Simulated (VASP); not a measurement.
# MgO in VASP: notebook

Runs on MgO. Level: LDA. Tasks: single point.

Everything below comes from runs of VASP 6.6.1. Logs are shortened: lines on timing, memory, paths and dates and some standing lists are left out, and cuts for length are marked.

**What was measured.**

“Electronic structure of alkaline earth and post-transition metal oxides”, 2009, arxiv:0908.1581 quotes, for a bulk crystal of MgO: band gap 7.83 eV.

How close the calculation comes is told below.

**1. The cell of the first run**

It takes space group I4/mmm (No. 139, tetragonal). Conventional cell: a = 2.912 Å, b = 2.912 Å, c = 4.184 Å, α = 90.00°, β = 90.00°, γ = 90.00°. Mg (site symmetry 4/mmm) has 6 O at 2.06 to 2.09 Å within 2.7 Å. O (site symmetry 4/mmm) has 6 Mg at 2.06 to 2.09 Å within 2.7 Å.

**2. Single point, LDA (in-plane strain -0.01, then relaxed in part)**

File INCAR:

```
SYSTEM = MgO
PREC = Accurate
ENCUT = 600
EDIFF = 1E-6
ISMEAR = 0
SIGMA = 0.01
LREAL = .FALSE.
LASPH = .TRUE.
NELM = 120
ALGO = Normal
ISIF = 2
LWAVE = .FALSE.
LCHARG = .FALSE.
GGA = CA
NBANDS = 15
GGA_COMPAT = .FALSE.
```

File KPOINTS:

```
regular mesh
0
G
  10 10 10
  0 0 0
```

File POSCAR:

```
MgO
1.0
    2.0587962933      2.0587962933      0.0000000000
   -2.0587962933      2.0587962933      0.0000000000
    0.0000000000      2.0587962933      2.0920697687
Mg O
1 1
Direct
    0.0000000000      0.0000000000      0.0000000000
    0.5000000000      0.5000000000      0.0000000000
```

Potentials or basis: VASP PAW LDA potentials, release 64 (Mg_sv, O).

On the command line:

```console
$ cat potpaw_LDA.64/Mg_sv/POTCAR potpaw_LDA.64/O/POTCAR > POTCAR
$ mpirun -np 1 vasp_std > vasp.out
```

OUTCAR:

```text
SYSTEM = MgO
   PREC = Accurate
   ENCUT = 600
   EDIFF = 1E-6
   ISMEAR = 0
   LREAL = .FALSE.
   LASPH = .TRUE.
   NELM = 120
   ISIF = 2
   GGA = CA

 ion  position               nearest neighbor table
   1  0.000  0.000  0.000-   2 2.06   2 2.06   2 2.06   2 2.06   2 2.09   2 2.09
   2  0.500  0.500  0.000-   1 2.06   1 2.06   1 2.06   1 2.06   1 2.09   1 2.09

  LATTYP: Found a body centered tetragonal cell.
 ALAT       =     2.9115776401
 C/A-ratio  =     1.4370695391

  Lattice vectors:

 A1 = (   2.0587962933,   0.0000000000,  -2.0920697687)
 A2 = (  -2.0587962933,   0.0000000000,  -2.0920697687)
 A3 = (   0.0000000000,   2.0587962933,   2.0920697687)

Analysis of symmetry for initial positions (statically):
=====================================================================
 Subroutine PRICEL returns:
 Original cell was already a primitive cell.

 Routine SETGRP: Setting up the symmetry group for a
 body centered tetragonal supercell.

 Subroutine GETGRP returns: Found 16 space group operations
 (whereof 16 operations were pure point group operations)
 out of a pool of 16 trial point group operations.

The static configuration has the point symmetry D_4h.

Analysis of symmetry for dynamics (positions and initial velocities):
=====================================================================
 Subroutine PRICEL returns:
 Original cell was already a primitive cell.

 Routine SETGRP: Setting up the symmetry group for a
 body centered tetragonal supercell.

 Subroutine GETGRP returns: Found 16 space group operations
 (whereof 16 operations were pure point group operations)
 out of a pool of 16 trial point group operations.

The dynamic configuration has the point symmetry D_4h.

 Subroutine INISYM returns: Found 16 space group operations
 (whereof 16 operations are pure point group operations),
 and found     1 'primitive' translations

----------------------------------------------------------------------------------------

                                     Primitive cell

  volume of cell :      17.7351

  direct lattice vectors                    reciprocal lattice vectors
     2.058796293  2.058796293  0.000000000     0.242860356  0.242860356 -0.238997766
    -2.058796293  2.058796293  0.000000000    -0.242860356  0.242860356 -0.238997766
     0.000000000  2.058796293  2.092069769     0.000000000  0.000000000  0.477995531

  length of vectors
     2.911577640  2.911577640  2.935199839     0.418428293  0.418428293  0.477995531

  position of ions in fractional coordinates (direct lattice)
     0.000000000  0.000000000  0.000000000
     0.500000000  0.500000000  0.000000000

  ion indices of the primitive-cell ions
   primitive index   ion index
                 1           1
                 2           2

----------------------------------------------------------------------------------------

 KPOINTS: regular mesh

Automatic generation of k-mesh.
 Grid dimensions read from file:
 generate k-points for:   10   10   10

 Generating k-lattice:

  Cartesian coordinates                     Fractional coordinates (reciprocal lattice)
     0.024286036  0.024286036 -0.023899777     0.100000000  0.000000000 -0.000000000
    -0.024286036  0.024286036 -0.023899777     0.000000000  0.100000000 -0.000000000
     0.000000000  0.000000000  0.047799553     0.000000000  0.000000000  0.100000000

  Length of vectors
     0.041842829  0.041842829  0.047799553

  Shift w.r.t. Gamma in fractional coordinates (k-lattice)
     0.000000000  0.000000000  0.000000000

 Subroutine IBZKPT returns following result:
 ===========================================

 Found    102 irreducible k-points:

 Following reciprocal coordinates:
            Coordinates               Weight
  0.000000  0.000000  0.000000      1.000000
  0.100000  0.000000  0.000000      8.000000
  0.200000  0.000000  0.000000      8.000000
  0.300000  0.000000  0.000000      8.000000
  0.400000  0.000000 -0.000000      8.000000
  0.500000  0.000000  0.000000      4.000000
[... 16 lines left out ...]
  0.300000  0.300000  0.000000      8.000000
  0.400000  0.300000 -0.000000     16.000000
 [... further k-points ...]
   k-points           NKPTS =    102   k-points in BZ     NKDIM =    102   number of bands    NBANDS=     15
   number of dos      NEDOS =    301   number of ions     NIONS =      2
   total plane-waves  NPLWV =  13824
   dimension x,y,z NGX =    24 NGY =   24 NGZ =   24
   dimension x,y,z NGXF=    48 NGYF=   48 NGZF=   48
   ions per type =               1   1
   NGX,Y,Z   is equivalent  to a cutoff of  13.70, 13.70, 13.59 a.u.
   NGXF,Y,Z  is equivalent  to a cutoff of  27.41, 27.41, 27.19 a.u.
 SYSTEM =  MgO
   PREC   = accura    normal or accurate (medium, high low for compatibility)
   ISTART =      0    job   : 0-new  1-cont  2-samecut
   ICHARG =      2    charge: 1-file 2-atom 10-const
   ISPIN  =      1    spin polarized calculation?
   LNONCOLLINEAR =      F non collinear calculations
   LSORBIT =      F    spin-orbit coupling
   LASPH  =      T    aspherical Exc in radial PAW
   ENCUT  =  600.0 eV  44.10 Ry    6.64 a.u.   5.82  5.82  5.86*2*pi/ulx,y,z
   NELM   =    120;   NELMIN=  2; NELMDL= -5     # of ELM steps
   EDIFF  = 0.1E-05   stopping-criterion for ELM
   LREAL  =      F    real-space projection
   EDIFFG = 0.1E-04   stopping-criterion for IOM
   NSW    =      0    number of steps for IOM
   IBRION =     -1    ionic relax: 0-MD 1-quasi-New 2-CG
   NFREE  =      0    steps in history (QN), initial steepest desc. (CG)
   ISIF   =      2    stress and relaxation
   ISYM   =      2    0-nonsym 1-usesym 2-fastsym
   POTIM  = 0.5000    time-step for ionic-motion
   TEBEG  =    0.0;   TEEND  =   0.0 temperature during run
   PSTRESS=    0.0 pullay stress
   NELECT =      16.0000    total number of electrons
   NUPDOWN=      -1.0000    fix difference up-down
   EMIN   =  10.00;   EMAX   =-10.00  energy-range for DOS
   EFERMI =   0.00;   METHOD = LEGACY
   ISMEAR =     0;   SIGMA  =   0.01  broadening in eV -4-tet -1-fermi 0-gaus
   EFERMI_NEDOS =   21; number of points for ismear=-14 and -15
   IALGO  =     38    algorithm
   IMIX   =      4    mixing-type and parameters
     AMIX     =   0.40;   BMIX     =  1.00
     AMIX_MAG =   1.60;   BMIX_MAG =  1.00
  volume/ion in A,a.u.               =       8.87        59.84
  Fermi-wavevector in a.u.,A,eV,Ry     =   1.581869  2.989299 34.045989  2.502310
  Thomas-Fermi vector in A             =   2.681879
   LORBIT       =      0    0 simple, 1 ext, 2 COOP (PROOUT), +10 PAW based schemes
   GGA     = CA    functional components
   LHFCALC =     F    Hartree Fock is set to
   AEXX    =    0.0000 exact exchange contribution
   IVDW    =     0    specifies the selected vdW correction
   LEPSILON=     F    determine dielectric tensor
   LRPA    =     F    only Hartree local field effects (RPA)
 non-spin polarized calculation
 Gauss-broadening in eV      SIGMA  =   0.01
  energy-cutoff  :      600.00
  volume of cell :       17.74
 maximum number of plane-waves:       608
   NGX = 11   NGY = 11   NGZ = 11

 number of electron      15.9999983 magnetization

 Free energy of the ion-electron system (eV)
  ---------------------------------------------------
  ext. energy  EPLUGINS =         0.00000000
  ---------------------------------------------------
  free energy    TOTEN  =       -13.23914928 eV

  energy without entropy =      -13.23914928  energy(sigma->0) =      -13.23914928

 E-fermi :   3.1883     XC(G=0): -12.2051

 val. band max:        2.9948203927   @ k =   0.0000   0.0000   0.0000
 cond. band min:       8.1747652716   @ k =   0.0000   0.0000   0.0000
 fundamental gap:      5.1799448789
 Fermi energy:         3.1882624886

 k-point     1 :       0.0000    0.0000    0.0000
  band No.  band energies     occupation
      1     -68.1948      2.00000
      2     -35.6597      2.00000
      3     -35.6525      2.00000
      4     -35.6525      2.00000
      5     -14.2906      2.00000
      6       2.9643      2.00000
      7       2.9643      2.00000
      8       2.9948      2.00000
      9       8.1748      0.00000
     10      18.6637      0.00000
     11      18.8424      0.00000
     12      18.8424      0.00000
     13      22.9511      0.00000
     14      24.3799      0.00000
     15      24.9153      0.00000

 k-point     2 :       0.1000    0.0000    0.0000
  band No.  band energies     occupation
      1     -68.1936      2.00000
      2     -35.6668      2.00000
      3     -35.6572      2.00000
      4     -35.6534      2.00000
      5     -14.1669      2.00000
      6       2.3070      2.00000
      7       2.8917      2.00000
      8       2.9059      2.00000
      9       8.7899      0.00000
     10      17.5424      0.00000
     11      18.9789      0.00000
     12      19.1058      0.00000
     13      23.7360      0.00000
     14      24.2135      0.00000
     15      24.6730      0.00000

 k-point     3 :       0.2000    0.0000    0.0000
  band No.  band energies     occupation
      1     -68.1905      2.00000
      2     -35.6944      2.00000
      3     -35.6613      2.00000
      4     -35.6558      2.00000
      5     -13.8258      2.00000
      6       0.9198      2.00000
      7       2.7053      2.00000
      8       2.7076      2.00000
      9       9.9517      0.00000
     10      16.0694      0.00000
     11      19.4937      0.00000
     12      19.6803      0.00000
     13      23.1210      0.00000
     14      23.4753      0.00000
     15      25.7910      0.00000
[... 343 lines left out ...]
 k-point    23 :       0.3000    0.3000    0.0000
  band No.  band energies     occupation
      1     -68.1799      2.00000
      2     -35.7343      2.00000
      3     -35.7106      2.00000
      4     -35.6745      2.00000
      5     -12.6237      2.00000
      6      -0.7108      2.00000
      7       0.1293      2.00000
      8       2.0080      2.00000
      9      13.3469      0.00000
     10      15.1895      0.00000
     11      16.4350      0.00000
     12      20.8380      0.00000
     13      23.0077      0.00000
     14      24.9214      0.00000
     15      30.3913      0.00000

 k-point    24 :       0.4000    0.3000   -0.0000
  band No.  band energies     occupation
      1     -68.1789      2.00000
      2     -35.7364      2.00000
      3     -35.7121      2.00000
      4     -35.6810      2.00000
      5     -12.5217      2.00000
      6      -0.8132      2.00000
      7       0.1324      2.00000
      8       1.8238      2.00000
      9      13.1852      0.00000
     10      15.3932      0.00000
     11      15.9432      0.00000
     12      21.0731      0.00000
     13      22.0139      0.00000
     14      27.1609      0.00000
     15      30.8729      0.00000

 [... further k-points ...]
[... 5 lines left out ...]
  --------------------------------------------------------------------------------------
  -------------------------------------------------------------------------------------
  Total        0.4855440      0.4855440      0.0383830      0.0000000      0.0000000      0.0000000
  in kB       43.8638039     43.8638039      3.4674976      0.0000000      0.0000000      0.0000000
  external PRESSURE =      30.3983684 kB  Pullay stress =       0.0000000 kB

 VOLUME and BASIS-vectors are now :
 -----------------------------------------------------------------------------
  energy-cutoff  :      600.00
  volume of cell :       17.74
      direct lattice vectors                 reciprocal lattice vectors
     2.058796293  2.058796293  0.000000000     0.242860356  0.242860356 -0.238997766
    -2.058796293  2.058796293  0.000000000    -0.242860356  0.242860356 -0.238997766
     0.000000000  2.058796293  2.092069769     0.000000000  0.000000000  0.477995531

 POSITION                                       TOTAL-FORCE (eV/Angst)
 -----------------------------------------------------------------------------------
      0.00000      0.00000      0.00000        -0.000000      0.000000      0.000000
      0.00000      2.05880      0.00000         0.000000      0.000000      0.000000
 -----------------------------------------------------------------------------------
    total drift:                                0.000000     -0.000000     -0.000000

  FREE ENERGIE OF THE ION-ELECTRON SYSTEM (eV)
  ---------------------------------------------------
  free  energy   TOTEN  =       -13.2391492756 eV

  energy  without entropy=      -13.2391492756  energy(sigma->0) =      -13.23914928
```

It took 26 s on 1 thread of AMD EPYC 7R43 (Zen 3), shared host; peak memory 0.1 GiB.

Results:

```yaml
Free_energy: -13.2391 eV
Pressure: 3.0 GPa
Band_gap_on_the_k_mesh: 5.18 eV, direct
```

Caveat: the cell differs from its parent crystal (in-plane strain -0.01, then relaxed in part); the cutoff is under 1.25 times the usual one of these potentials, so pressure, stress and relaxed cells hold a basis-set (Pulay) error.

**3. Single point, LDA**

This run uses another cell than the first one, of 8.99 Å³/atom, 1.014 times its volume.

File INCAR:

```
SYSTEM = MgO
PREC = Accurate ; ENCUT = 600
EDIFF = 1E-6 ; ISMEAR = 0
SIGMA = 0.01 ; LREAL = .FALSE.
LASPH = .TRUE. ; NELM = 120
ALGO = Normal ; ISIF = 2
LWAVE = .FALSE. ; LCHARG = .FALSE.
GGA = CA ; NBANDS = 11
GGA_COMPAT = .FALSE.
```

KPOINTS is that of step 2.

File POSCAR:

```
MgO
1.0
    2.0795922154      2.0795922154      0.0000000000
   -2.0795922154      2.0795922154      0.0000000000
    0.0000000000      2.0795922154      2.0795922154
Mg O
1 1
Direct
    0.0000000000      0.0000000000      0.0000000000
    0.5000000000      0.5000000000      0.0000000000
```

Potentials or basis: VASP PAW LDA potentials, release 64 (Mg, O).

On the command line:

```console
$ cat potpaw_LDA.64/Mg/POTCAR potpaw_LDA.64/O/POTCAR > POTCAR
$ mpirun -np 1 vasp_std > vasp.out
```

OUTCAR:

```text
SYSTEM = MgO
   PREC = Accurate
   ENCUT = 600
   EDIFF = 1E-6
   ISMEAR = 0
   LREAL = .FALSE.
   LASPH = .TRUE.
   NELM = 120
   ISIF = 2
   GGA = CA

 ion  position               nearest neighbor table
   1  0.000  0.000  0.000-   2 2.08   2 2.08   2 2.08   2 2.08   2 2.08   2 2.08
   2  0.500  0.500  0.000-   1 2.08   1 2.08   1 2.08   1 2.08   1 2.08   1 2.08

  LATTYP: Found a face centered cubic cell.
 ALAT       =     4.1591844308

  Lattice vectors:

 A1 = (   0.0000000000,   2.0795922154,   2.0795922154)
 A2 = (   2.0795922154,   0.0000000000,   2.0795922154)
 A3 = (   2.0795922154,   2.0795922154,   0.0000000000)
[... 513 lines left out ...]
      8      21.1424      0.00000
      9      22.0468      0.00000
     10      27.2919      0.00000
     11      30.8026      0.00000

 [... further k-points ...]
[... 5 lines left out ...]
  --------------------------------------------------------------------------------------
  -------------------------------------------------------------------------------------
  Total       -0.2193028     -0.2193028     -0.2193028      0.0000000      0.0000000     -0.0000000
  in kB      -19.5339594    -19.5339594    -19.5339594      0.0000000      0.0000000     -0.0000000
  external PRESSURE =     -19.5339594 kB  Pullay stress =       0.0000000 kB

 VOLUME and BASIS-vectors are now :
 -----------------------------------------------------------------------------
  energy-cutoff  :      600.00
  volume of cell :       17.99
      direct lattice vectors                 reciprocal lattice vectors
     2.079592215  2.079592215  0.000000000     0.240431752  0.240431752 -0.240431752
    -2.079592215  2.079592215  0.000000000    -0.240431752  0.240431752 -0.240431752
     0.000000000  2.079592215  2.079592215     0.000000000  0.000000000  0.480863504

 POSITION                                       TOTAL-FORCE (eV/Angst)
 -----------------------------------------------------------------------------------
      0.00000      0.00000      0.00000         0.000000     -0.000000      0.000000
      0.00000      2.07959      0.00000        -0.000000      0.000000      0.000000
 -----------------------------------------------------------------------------------
    total drift:                                0.000000     -0.000000     -0.000000

  FREE ENERGIE OF THE ION-ELECTRON SYSTEM (eV)
  ---------------------------------------------------
  free  energy   TOTEN  =       -13.4482488824 eV

  energy  without entropy=      -13.4482488824  energy(sigma->0) =      -13.44824888
```

OSZICAR:

```text
N       E                     dE             d eps       ncg     rms          rms(c)
DAV:   1     0.155693691029E+02    0.15569E+02   -0.51502E+03  1162   0.733E+02
DAV:   2    -0.143906574904E+02   -0.29960E+02   -0.29382E+02  1207   0.146E+02
DAV:   3    -0.150279190573E+02   -0.63726E+00   -0.63689E+00  1279   0.185E+01
DAV:   4    -0.150294445251E+02   -0.15255E-02   -0.15254E-02  1112   0.977E-01
DAV:   5    -0.150294488382E+02   -0.43131E-05   -0.43131E-05  1184   0.496E-02    0.708E+00
DAV:   6    -0.135103218604E+02    0.15191E+01   -0.85605E+00  1073   0.161E+01    0.219E+00
DAV:   7    -0.134724122456E+02    0.37910E-01   -0.57280E-02  1133   0.218E+00    0.129E+00
DAV:   8    -0.134487198195E+02    0.23692E-01   -0.29066E-02  1088   0.176E+00    0.224E-01
DAV:   9    -0.134483908930E+02    0.32893E-03   -0.38241E-04  1190   0.145E-01    0.135E-01
DAV:  10    -0.134482493626E+02    0.14153E-03   -0.37918E-04  1106   0.162E-01    0.589E-03
DAV:  11    -0.134482488824E+02    0.48025E-06   -0.39656E-06  1160   0.115E-02
   1 F= -.13448249E+02 E0= -.13448249E+02  d E =-.931006E-32
```

Run time: 11 s. Hardware: 1 thread of Intel Xeon 8259CL, shared host; peak memory 0.13 GiB.

Results:

```yaml
Free_energy: -13.4482 eV
Pressure: -2.0 GPa
Band_gap_on_the_k_mesh: 5.04 eV, direct
```

**4. Single point, LDA (in-plane strain -0.02, then relaxed in part)**

File INCAR:

```
SYSTEM = MgO
  ALGO = Normal
  EDIFF = 1E-6
  ENCUT = 600
  GGA = CA
  GGA_COMPAT = .False.
  ISIF = 2
  ISMEAR = 0
  LASPH = .True.
  LCHARG = .False.
  LREAL = .False.
  LWAVE = .False.
  NBANDS = 15
  NELM = 120
  PREC = Accurate
  SIGMA = 0.01
```

File KPOINTS:

```
k-points
0
Gamma
  10 10 10
  0 0 0
```

File POSCAR:

```
MgO
1.0
    2.0380003711      2.0380003711      0.0000000000
   -2.0380003711      2.0380003711      0.0000000000
    0.0000000000      2.0380003711      2.1051963107
Mg O
1 1
Direct
    0.0000000000      0.0000000000      0.0000000000
    0.5000000000      0.5000000000      0.0000000000
```

Potentials or basis: VASP PAW LDA potentials, release 64 (Mg_sv, O).

On the command line:

```console
$ cat potpaw_LDA.64/Mg_sv/POTCAR potpaw_LDA.64/O/POTCAR > POTCAR
$ mpirun -np 1 vasp_std > vasp.out
```

Run time: 50 s. Hardware: 1 thread of AMD EPYC 7R43 (Zen 3), shared host; peak memory 0.11 GiB.

It converged, with:

| Quantity | Value |
| --- | --- |
| Free energy | -13.2231 eV |
| Pressure | 6.0 GPa |
| Band gap on the k mesh | 5.30 eV, direct |

Stress tensor (GPa, compression positive):
```
8.92 0.00 0.00
0.00 8.92 0.00
0.00 0.00 0.30
```

Levels at points of the mesh, in eV from the valence-band top:
| k point | band 5 | band 6 | band 7 | band 8 | band 9 | band 10 | band 11 | band 12 |
| --- | --- | --- | --- | --- | --- | --- | --- | --- |
| (0.00, 0.00, 0.00) | -17.38 | -0.06 | -0.06 | 0.00 | 5.30 | 15.61 | 15.98 | 15.98 |
| (0.50, 0.00, 0.00) | -15.81 | -5.03 | -0.83 | -0.75 | 8.11 | 13.12 | 16.30 | 17.04 |
| (0.50, 0.50, 0.00) | -15.54 | -4.39 | -1.65 | -1.44 | 8.80 | 10.43 | 13.70 | 19.15 |
| (0.00, 0.00, 0.50) | -15.65 | -4.52 | -1.39 | -1.39 | 9.14 | 10.52 | 13.27 | 19.88 |

Caveat: the cell differs from its parent crystal (in-plane strain -0.02, then relaxed in part); the cutoff is under 1.25 times the usual one of these potentials, so pressure, stress and relaxed cells hold a basis-set (Pulay) error.

[end of part 1 of 2]

Checking the settings:

A setting needs another look in some of the VASP runs behind these results. With these potentials the plane-wave cutoff is too low for an accurate stress. An incomplete basis shows most in the stress, where it acts as a false pressure (Pulay stress), and so also in a relaxed cell. The usual choice for stresses is about 1.3 times the largest ENMAX.

Each run in the table below was done again with the change shown and all else as before. No other runs are compared here.

| run | change | quantity | first run | second run |
| --- | --- | --- | --- | --- |
| MgO, LDA, 10×10×10 mesh, Mg_sv, input cell of 8.74 Å³ per atom | ENCUT 600 → 650 | pressure (GPa) | 6.05 | 5.65 |
| MgO, LDA, 10×10×10 mesh, Mg_sv, input cell of 8.87 Å³ per atom | ENCUT 600 → 650 | pressure (GPa) | 3.04 | 2.65 |

As far as this setting goes, the second runs' values are the better ones. The other settings and the input cells are as before, and weren't tested. What the text above works out from the first values needs another look.

All runs used VASP 6.6.1, the later ones in a build with local bug fixes that don't change this comparison. The second runs took 8.3 s to 12 s each on one core of an Intel Xeon, on a shared host.
